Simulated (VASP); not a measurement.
# GW on Bi2Te3 (Tellurobismuthite): a test of the settings, part 2 of 2

How far does the GW correction to the gap of Bi2Te3 (Tellurobismuthite) depend on the settings? The starting structure is a measured crystal structure from the Crystallography Open Database. The atoms were first relaxed with LDA in that cell, in a run that isn't shown, and the relaxed structure is the one below.

VASP 6.6.1.

Results so far: G0W0 (response cutoff 100 eV, 4×4×4 mesh) 1.11 eV.

**3. G0W0 (response cutoff 160 eV, 4×4×4 mesh)**

Level of this step: G0W0 on LDA; plane waves and PAW (Bi_d_GW, Te_GW) (VASP).

It reads the orbitals and their derivatives (WAVECAR and WAVEDER) of a run with the empty bands, which follows a ground-state run; neither is shown.

Input file INCAR:

```
SYSTEM = Bi2Te3
PREC = Accurate
ENCUT = 300
ISMEAR = 0
SIGMA = 0.01
LREAL = .FALSE.
GGA = CA
NBANDS = 784
ALGO = EVGW0
NELMGW = 1
ENCUTGW = 160
NOMEGA = 40
PRECFOCK = Fast
NBANDSGW = 48
LWAVE = .FALSE.
LCHARG = .FALSE.
```

Input file POSCAR:

```
Bi2Te3
1.0
   -4.3860000000      0.0000000000      0.0000000000
    2.1930000000     -3.7983874210      0.0000000000
    2.1930000000      1.2661291403     10.1656666667
Bi Te
2 3
Direct
    0.2012148130      0.6006074065      0.8018222196
    0.7987851870      0.3993925935      0.1981777804
    0.5781308415      0.7890654207      0.3671962622
    0.4218691585      0.2109345793      0.6328037378
    0.0000000000      0.0000000000      0.0000000000
```

Input file KPOINTS:

```
Automatic mesh
0
Gamma
4 4 4
0 0 0
```

Potentials, in the order of the species: Bi_d_GW and Te_GW (LDA family, release 64).

Command:

```console
$ mpirun -np 16 vasp_std
```

The program printed:

```text
[banner, memory and clock lines left out]
running   16 mpi-ranks, on    1 nodes
[...]
[... a notice as in an earlier step ...]

|                                                                             |
|           W    W    AA    RRRRR   N    N  II  N    N   GGGG   !!!           |
|           W    W   A  A   R    R  NN   N  II  NN   N  G    G  !!!           |
|           W    W  A    A  R    R  N N  N  II  N N  N  G       !!!           |
|           W WW W  AAAAAA  RRRRR   N  N N  II  N  N N  G  GGG   !            |
|           WW  WW  A    A  R   R   N   NN  II  N   NN  G    G                |
|           W    W  A    A  R    R  N    N  II  N    N   GGGG   !!!           |
|                                                                             |
|     The default for ENCUTGWSOFT is different in this version of VASP.       |
|     please manually set ENCUTGWSOFT =160 in the INCAR file.                 |
|                                                                             |

[...]
total number of BLAS operations     211498.39 Gflops
NQ=   9    0.2500    0.0000    0.2500,
|.........|.........|.........|.........|.........|.........|.........|.........
 performed      50172000 updates of chi_q(r,r)
 total number of BLAS operations     243552.50 Gflops
NQ=  10    0.5000    0.0000    0.2500,
|.........|.........|.........|.........|.........|.........|.........|.........
 performed      56608000 updates of chi_q(r,r)
 total number of BLAS operations     274081.41 Gflops
NQ=  11    0.0000    0.2500    0.2500,
|.........|.........|.........|.........|.........|.........|.........|.........
 performed      63044000 updates of chi_q(r,r)
 total number of BLAS operations     306706.81 Gflops
NQ=  12    0.2500    0.2500    0.2500,
|.........|.........|.........|.........|.........|.........|.........|.........
 performed      69931000 updates of chi_q(r,r)
 total number of BLAS operations     339547.61 Gflops
NQ=  13    0.0000    0.0000    0.5000,
|.........|.........|.........|.........|.........|.........|.........|.........
 performed      73432000 updates of chi_q(r,r)
 total number of BLAS operations     356413.63 Gflops
 resolving degeneracies of screened two electron integrals

 calculate QP shifts <psi_nk| G(iteration)W_0 |psi_nk>: iteration 1
 entering main loop
[key lines of the parts left out:]
E-fermi :   4.7023
```

It took 13 min on 16 MPI ranks of Intel Xeon 6975P-C (Granite Rapids), shared host; peak memory 13 GiB.

Parts of OUTCAR (step 3):

```text
 QP shifts <psi_nk| G(iteration)W_0 |psi_nk>: iteration 1
 for sc-GW calculations column KS-energies equals QP-energies in previous step
 and V_xc(KS)=  KS-energies - (<T + V_ion + V_H > + <T+V_H+V_ion>^1  + <V_x>^1)
 k-point   1 :       0.0000    0.0000    0.0000
  band No.  KS-energies  QP-energies   sigma(KS)   V_xc(KS)     V^pw_x(r,r')   Z            occupation Imag(sigma)
    ...
     23       2.9205       2.1399     -11.9550     -11.0258     -12.6342       0.8400       2.0000       0.5830
     24       3.7473       3.0773     -11.7014     -10.8999     -12.0798       0.8360       2.0000       0.4635
     25       3.7473       3.0773     -11.7014     -10.8999     -12.0798       0.8360       2.0000       0.4635
     26       4.5977       4.2528     -11.5610     -11.1496     -11.1345       0.8384       2.0000       0.2344
     27       4.8069       5.3834      -9.8256     -10.5054      -7.4773       0.8479       0.0000      -0.3997
     28       5.2645       5.8270     -10.1261     -10.7921      -7.6436       0.8447       0.0000      -0.4670
     29       5.2645       5.8270     -10.1261     -10.7921      -7.6436       0.8447       0.0000      -0.4670
     30       6.4841       7.2688      -9.6547     -10.5798      -6.5751       0.8483       0.0000      -0.6590
    ...

[... 1 part as in an earlier step ...]

[... 2 further parts left out ...]
[key lines of the parts left out:]
E-fermi :   4.7023
```

G0W0 (response cutoff 160 eV, 4×4×4 mesh): the quasiparticle gap on this mesh is 1.131 eV, +0.921 eV from the LDA gap on the same points, with 784 bands.

**4. GW0 with iterated eigenvalues (response cutoff 160 eV, 4×4×4 mesh)**

It reads the orbitals and their derivatives (WAVECAR and WAVEDER) of a run with the empty bands, which follows a ground-state run; neither is shown.

Changes to INCAR since step 3:

```diff
@@ -9,3 +9,3 @@
 ALGO = EVGW0
-NELMGW = 1
+NELMGW = 4
 ENCUTGW = 160
```

POSCAR is that of step 3.

KPOINTS is that of step 3.

Command:

```console
$ mpirun -np 16 vasp_std
```

The program printed:

```text
[banner, memory and clock lines left out]
running   16 mpi-ranks, on    1 nodes
[...]
[... a notice as in an earlier step ...]

 [... a notice as in an earlier step ...]

 LDA part: xc-table for (Slater(with rela. corr.)+CA(PZ))
 , standard interpolation
 found WAVECAR, reading the header
 POSCAR, INCAR and KPOINTS ok, starting setup
[...]
reading WAVECAR
 the WAVECAR file was read successfully
 initial charge from wavefunction
 available memory per node:     16.82 GB, setting MAXMEM to     17228

 The Fermi energy was updated, please check that it is located mid-gap
 values below the HOMO (VB) or above the LUMO (CB) will cause erroneous energies
 E-fermi :   4.7023

 calculate exact exchange contribution
 the WAVEDER file was read successfully
 [... a notice as in an earlier step ...]

energies w=
    0.000    0.000    2.644    0.000    5.274    0.000    7.876    0.000
   10.438    0.000   12.954    0.000   15.419    0.000   17.830    0.000
[...]
total number of BLAS operations     211498.39 Gflops
NQ=   9    0.2500    0.0000    0.2500,
|.........|.........|.........|.........|.........|.........|.........|.........
 performed      50172000 updates of chi_q(r,r)
 total number of BLAS operations     243552.50 Gflops
NQ=  10    0.5000    0.0000    0.2500,
|.........|.........|.........|.........|.........|.........|.........|.........
 performed      56608000 updates of chi_q(r,r)
 total number of BLAS operations     274081.41 Gflops
NQ=  11    0.0000    0.2500    0.2500,
|.........|.........|.........|.........|.........|.........|.........|.........
 performed      63044000 updates of chi_q(r,r)
 total number of BLAS operations     306706.81 Gflops
NQ=  12    0.2500    0.2500    0.2500,
|.........|.........|.........|.........|.........|.........|.........|.........
 performed      69931000 updates of chi_q(r,r)
 total number of BLAS operations     339547.61 Gflops
NQ=  13    0.0000    0.0000    0.5000,
|.........|.........|.........|.........|.........|.........|.........|.........
 performed      73432000 updates of chi_q(r,r)
 total number of BLAS operations     356413.63 Gflops
 resolving degeneracies of screened two electron integrals

 calculate QP shifts <psi_nk| G(iteration)W_0 |psi_nk>: iteration 4
 entering main loop
```

Elapsed: 54 min, on 16 MPI ranks; peak memory 13 GiB.

OUTCAR, selected parts (step 4):

```text
 QP shifts <psi_nk| G(iteration)W_0 |psi_nk>: iteration 2
 k-point   1 :       0.0000    0.0000    0.0000
  band No. old QP-enery  QP-energies   sigma(KS)   T+V_ion+V_H  V^pw_x(r,r')   Z            occupation Imag(sigma)
    ...
     23       2.1399       2.0684     -11.8910      13.9463     -12.6342       0.8443       2.0000       0.6086
     24       3.0773       3.0193     -11.6388      14.6472     -12.0798       0.8414       2.0000       0.4882
     25       3.0773       3.0193     -11.6388      14.6472     -12.0798       0.8414       2.0000       0.4882
     26       4.2528       4.2293     -11.5224      15.7473     -11.1345       0.8434       2.0000       0.2539
     27       5.3834       5.4100      -9.8978      15.3123      -7.4773       0.8518       0.0000      -0.4321
     28       5.8270       5.8508     -10.2014      16.0565      -7.6436       0.8490       0.0000      -0.4985
     29       5.8270       5.8508     -10.2014      16.0565      -7.6436       0.8490       0.0000      -0.4985
     30       7.2688       7.3178      -9.7375      17.0639      -6.5751       0.8514       0.0000      -0.6913
    ...

 QP shifts <psi_nk| G(iteration)W_0 |psi_nk>: iteration 3
 k-point   1 :       0.0000    0.0000    0.0000
  band No. old QP-enery  QP-energies   sigma(KS)   T+V_ion+V_H  V^pw_x(r,r')   Z            occupation Imag(sigma)
    ...
     23       2.0684       2.0604     -11.8874      13.9463     -12.6342       0.8448       2.0000       0.6101
     24       3.0193       3.0128     -11.6357      14.6472     -12.0798       0.8418       2.0000       0.4891
     25       3.0193       3.0128     -11.6357      14.6472     -12.0798       0.8418       2.0000       0.4891
     26       4.2293       4.2259     -11.5221      15.7473     -11.1345       0.8441       2.0000       0.2540
     27       5.4100       5.4098      -9.9026      15.3123      -7.4773       0.8525       0.0000      -0.4338
     28       5.8508       5.8501     -10.2065      16.0565      -7.6436       0.8491       0.0000      -0.5001
     29       5.8508       5.8501     -10.2065      16.0565      -7.6436       0.8491       0.0000      -0.5001
     30       7.3178       7.3197      -9.7438      17.0639      -6.5751       0.8516       0.0000      -0.6936
    ...

 QP shifts <psi_nk| G(iteration)W_0 |psi_nk>: iteration 4
 k-point   1 :       0.0000    0.0000    0.0000
  band No. old QP-enery  QP-energies   sigma(KS)   T+V_ion+V_H  V^pw_x(r,r')   Z            occupation Imag(sigma)
    ...
     23       2.0604       2.0593     -11.8872      13.9463     -12.6342       0.8449       2.0000       0.6102
     24       3.0128       3.0119     -11.6355      14.6472     -12.0798       0.8418       2.0000       0.4891
     25       3.0128       3.0119     -11.6355      14.6472     -12.0798       0.8418       2.0000       0.4891
     26       4.2259       4.2252     -11.5222      15.7473     -11.1345       0.8441       2.0000       0.2539
     27       5.4098       5.4094      -9.9030      15.3123      -7.4773       0.8525       0.0000      -0.4339
     28       5.8501       5.8497     -10.2069      16.0565      -7.6436       0.8492       0.0000      -0.5002
     29       5.8501       5.8497     -10.2069      16.0565      -7.6436       0.8492       0.0000      -0.5002
     30       7.3197       7.3195      -9.7443      17.0639      -6.5751       0.8516       0.0000      -0.6938
    ...

[... 3 parts as in an earlier step ...]

[... 1 further part left out ...]
[key lines of the parts left out:]
E-fermi :   4.7023
```

GW0 with iterated eigenvalues (response cutoff 160 eV, 4×4×4 mesh): the quasiparticle gap on this mesh is 1.184 eV, +0.975 eV from the LDA gap on the same points, with 784 bands.

**5. G0W0 (response cutoff 100 eV, 4×4×4 mesh, 6 empty bands)**

It reads the orbitals and their derivatives (WAVECAR and WAVEDER) of a run with the empty bands, which follows a ground-state run; neither is shown.

Input file INCAR:

```
SYSTEM = Bi2Te3
PREC = Accurate
ENCUT = 300
ISMEAR = 0
SIGMA = 0.01
LREAL = .FALSE.
GGA = CA
NBANDS = 32
ALGO = EVGW0
NELMGW = 1
ENCUTGW = 100
NOMEGA = 40
PRECFOCK = Fast
NBANDSGW = 32
LWAVE = .FALSE.
LCHARG = .FALSE.
```

POSCAR is that of step 4.

KPOINTS is that of step 4.

Command:

```console
$ mpirun -np 16 vasp_std
```

The program printed:

```text
[banner, memory and clock lines left out]
running   16 mpi-ranks, on    1 nodes
[...]
[... a notice as in an earlier step ...]

 [... a notice as in an earlier step ...]

 LDA part: xc-table for (Slater(with rela. corr.)+CA(PZ))
 , standard interpolation
 found WAVECAR, reading the header
 POSCAR, INCAR and KPOINTS ok, starting setup
[...]
reading WAVECAR
 the WAVECAR file was read successfully
 initial charge from wavefunction
 available memory per node:     16.97 GB, setting MAXMEM to     17376

 The Fermi energy was updated, please check that it is located mid-gap
 values below the HOMO (VB) or above the LUMO (CB) will cause erroneous energies
 E-fermi :   4.7023

 calculate exact exchange contribution
 the WAVEDER file was read successfully
 [... a notice as in an earlier step ...]

energies w=
    0.000    0.000    2.460    0.000    4.909    0.000    7.335    0.000
    9.729    0.000   12.084    0.000   14.395    0.000   16.661    0.000
[...]
total number of BLAS operations        952.77 Gflops
NQ=   9    0.2500    0.0000    0.2500,
|.........|.........|.........|.........|.........|.........|.........|.........
 performed        924000 updates of chi_q(r,r)
 total number of BLAS operations       1102.73 Gflops
NQ=  10    0.5000    0.0000    0.2500,
|.........|.........|.........|.........|.........|.........|.........|.........
 performed       1050000 updates of chi_q(r,r)
 total number of BLAS operations       1247.28 Gflops
NQ=  11    0.0000    0.2500    0.2500,
|.........|.........|.........|.........|.........|.........|.........|.........
 performed       1176000 updates of chi_q(r,r)
 total number of BLAS operations       1401.96 Gflops
NQ=  12    0.2500    0.2500    0.2500,
|.........|.........|.........|.........|.........|.........|.........|.........
 performed       1314000 updates of chi_q(r,r)
 total number of BLAS operations       1563.93 Gflops
NQ=  13    0.0000    0.0000    0.5000,
|.........|.........|.........|.........|.........|.........|.........|.........
 performed       1360000 updates of chi_q(r,r)
 total number of BLAS operations       1625.37 Gflops
 resolving degeneracies of screened two electron integrals

 calculate QP shifts <psi_nk| G(iteration)W_0 |psi_nk>: iteration 1
 entering main loop
```

Elapsed: 37 s, on 16 MPI ranks; peak memory 5.1 GiB; 9.6 min of CPU time.

From OUTCAR (step 5):

```text
 QP shifts <psi_nk| G(iteration)W_0 |psi_nk>: iteration 1
 for sc-GW calculations column KS-energies equals QP-energies in previous step
 and V_xc(KS)=  KS-energies - (<T + V_ion + V_H > + <T+V_H+V_ion>^1  + <V_x>^1)
 k-point   1 :       0.0000    0.0000    0.0000
  band No.  KS-energies  QP-energies   sigma(KS)   V_xc(KS)     V^pw_x(r,r')   Z            occupation Imag(sigma)
    ...
     23       2.9205       3.1468     -10.7719     -11.0258     -12.6342       0.8913       2.0000       0.7867
     24       3.7473       4.1729     -10.4189     -10.8999     -12.0798       0.8849       2.0000       0.6666
     25       3.7473       4.1729     -10.4189     -10.8999     -12.0798       0.8849       2.0000       0.6666
     26       4.5977       5.6486      -9.9686     -11.1496     -11.1345       0.8898       2.0000       0.4365
     27       4.8069       7.0280      -8.0179     -10.5054      -7.4773       0.8929       0.0000      -0.2752
     28       5.2645       7.4657      -8.3231     -10.7921      -7.6436       0.8916       0.0000      -0.3553
     29       5.2645       7.4657      -8.3231     -10.7921      -7.6436       0.8916       0.0000      -0.3553
     30       6.4841       9.1838      -7.5936     -10.5798      -6.5751       0.9041       0.0000      -0.5368
    ...

[... 1 part as in an earlier step ...]

[... 2 further parts left out ...]
[key lines of the parts left out:]
E-fermi :   4.7023
```

G0W0 (response cutoff 100 eV, 4×4×4 mesh, 6 empty bands): the quasiparticle gap on this mesh is 1.379 eV, +1.170 eV from the LDA gap on the same points, with 32 bands.

**6. The runs compared**

```tsv
run	LDA gap on the mesh (eV)	GW gap (eV)	correction (eV)	bands
G0W0 (response cutoff 100 eV, 4×4×4 mesh)	0.209	1.114	0.905	400
G0W0 (response cutoff 160 eV, 4×4×4 mesh)	0.209	1.131	0.921	784
GW0 with iterated eigenvalues (response cutoff 160 eV, 4×4×4 mesh)	0.209	1.184	0.975	784
G0W0 (response cutoff 100 eV, 4×4×4 mesh, 6 empty bands)	0.209	1.379	1.17	32
```

**7. Results**

* gap, G0W0 (response cutoff 100 eV, 4×4×4 mesh): 1.114 eV
* gap, G0W0 (response cutoff 160 eV, 4×4×4 mesh): 1.131 eV
* gap, GW0 with iterated eigenvalues (response cutoff 160 eV, 4×4×4 mesh): 1.184 eV
* gap, G0W0 (response cutoff 100 eV, 4×4×4 mesh, 6 empty bands): 1.379 eV

What this shows: The correction to the LDA gap of Bi2Te3 (Tellurobismuthite) is +0.905 eV at a response cutoff of 100 eV, +0.921 eV at a response cutoff of 160 eV. The number of bands rises with the cutoff. Iterating the eigenvalues in G raises the gap by +0.054 eV. With 6 empty bands alone, a slip made on purpose, the correction is +1.170 eV against +0.905 eV. Errors of the two band edges can cancel in a gap, so a value close to the better runs would prove nothing. VASP warns in its log that the frequency grid doesn't suit these quasiparticle energies and asks for more k-points, so these gaps are no firm results. Spin-orbit coupling is left out, which with elements this heavy can change the gap by tenths of an eV or more. From a response cutoff of 100 to 160 eV the correction still moves by +0.016 eV, so cutoff and bands aren't shown to be converged. The LDA gap along the bands, from another run on this structure, is 0.202 eV. On the 4×4×4 mesh it is 0.209 eV, so this mesh comes close to the edges. Further runs on this material are not shown.

**Rerun on a finer frequency grid**

Before these numbers are used, one warning in the log of the run of step 3 needs an answer:

```text
 -----------------------------------------------------------------------------
|                                                                             |
|           W    W    AA    RRRRR   N    N  II  N    N   GGGG   !!!           |
|           W    W   A  A   R    R  NN   N  II  NN   N  G    G  !!!           |
|           W    W  A    A  R    R  N N  N  II  N N  N  G       !!!           |
|           W WW W  AAAAAA  RRRRR   N  N N  II  N  N N  G  GGG   !            |
|           WW  WW  A    A  R   R   N   NN  II  N   NN  G    G                |
|           W    W  A    A  R    R  N    N  II  N    N   GGGG   !!!           |
|                                                                             |
|     Automatic setting of frequency mesh for GW failed. Frequency mesh       |
|     properly not suitable for determining QP energies. Consider             |
|     increasing number of kpoints.                                           |
|                                                                             |
 -----------------------------------------------------------------------------
```

With NOMEGA = 40 and the range left to VASP, the grid reaches 331 eV, and near 10 eV its points lie 2.56 eV apart. Its first step, 2.64 eV, is too large beside a starting gap of 0.21 eV. The warning suggests more k points, but the grid itself can be refined on the same mesh. A coarse grid also brings a wide broadening, because the default CSHIFT goes as OMEGAMAX/NOMEGA, and that shifts the quasiparticle levels.

The rerun takes more frequencies, sets the end of the grid's dense part (OMEGAMAX), and fixes CSHIFT so that grid and broadening can be tested one at a time. After a fresh ground state and empty bands, the GW step runs with these changes:

```diff
-NOMEGA = 40
+NOMEGA = 384
+MAXMEM = 1400
+OMEGAMAX = 30
+CSHIFT = 0.2
```

MAXMEM only caps each rank's memory. Started by `mpirun -np 28 vasp_std`, it gives these band edges in OUTCAR:

```text
 k-point   1 :       0.0000    0.0000    0.0000
  band No.  KS-energies  QP-energies   sigma(KS)   V_xc(KS)     V^pw_x(r,r')   Z            occupation Imag(sigma)
    ...
     26       4.5977       4.4626     -11.3313     -11.1496     -11.1345       0.7436       2.0000       0.0194
     27       4.8069       4.9560     -10.3097     -10.5054      -7.4773       0.7616       0.0000      -0.0205
```

All runs of the test:

| run | NOMEGA | OMEGAMAX (eV) | CSHIFT (eV) | spacing near 10 eV (eV) | grid warning | gap (eV) | wall time |
| --- | --- | --- | --- | --- | --- | --- | --- |
| first run | 40 | default | default | 2.56 | yes | 1.131 | 13 min |
| the same again | 40 | default | default | 2.56 | yes | 1.131 | 21 min |
| test | 192 | 30 | 0.4 | 0.12 | yes | 0.511 | 29 min |
| test | 192 | 30 | 0.2 | 0.12 | yes | 0.500 | 28 min |
| rerun | 384 | 30 | 0.2 | 0.07 | no | 0.493 | 47 min |

Doubling the grid from 192 to 384 points moves the gap by 6 meV, and the warning is gone. Halving the broadening from 0.4 to 0.2 eV moves it by 12 meV. The rerun is thus converged in the frequency integration to about 0.02 eV. Differences are taken before rounding. The first run was on 16 MPI ranks of Intel Xeon 6975P-C (Granite Rapids), shared host. The new runs used another build of VASP 6.6.1, on 28 MPI ranks of AMD EPYC (Zen 4) in a virtual machine, shared host.

Each of these GW runs was repeated in this way:

| run | first gap (eV) | rerun (eV) | change (eV) | NOMEGA | last doubling (eV) | wall time, on various hosts |
| --- | --- | --- | --- | --- | --- | --- |
| G0W0 on LDA, 32 bands, ENCUTGW 100 eV (step 5) | 1.379 | 0.527 | -0.853 | 40 → 384 | +0.001 | 37 s (16 ranks) → 4 min (16 ranks) |
| G0W0 on LDA, 400 bands, ENCUTGW 100 eV | 1.114 | 0.486 | -0.628 | 40 → 384 | -0.001 | 4.2 min (16 ranks) → 9.4 min (16 ranks) |
| G0W0 on LDA, 784 bands, ENCUTGW 160 eV (step 3) | 1.131 | 0.493 | -0.637 | 40 → 384 | -0.006 | 13 min (16 ranks) → 47 min (28 ranks) |

The coarse grids put every gap too high, by 0.63 to 0.85 eV. The reruns' values replace them. The error isn't the same in every run: differences between these gaps change by up to 0.22 eV, so comparisons between the runs should be read from the reruns too. Anything else that rests on VASP's first quasiparticle levels still carries the first grid's error. Convergence in the bands, the response cutoff and the k mesh is a separate matter, which this test doesn't settle.

[Lines on the potential files, build, host, timing and source positions are cut from VASP's logs without a mark.]

[Logs are printed without paths, hosts, clocks, repeated set-up lines and the standing remarks that a program may print on its own settings, such as how far it seeks lower states.]

[Hosts, paths, dates, database ids (printed as entryN), source tags and the programs' standing remarks are cut or masked in the printed files.]
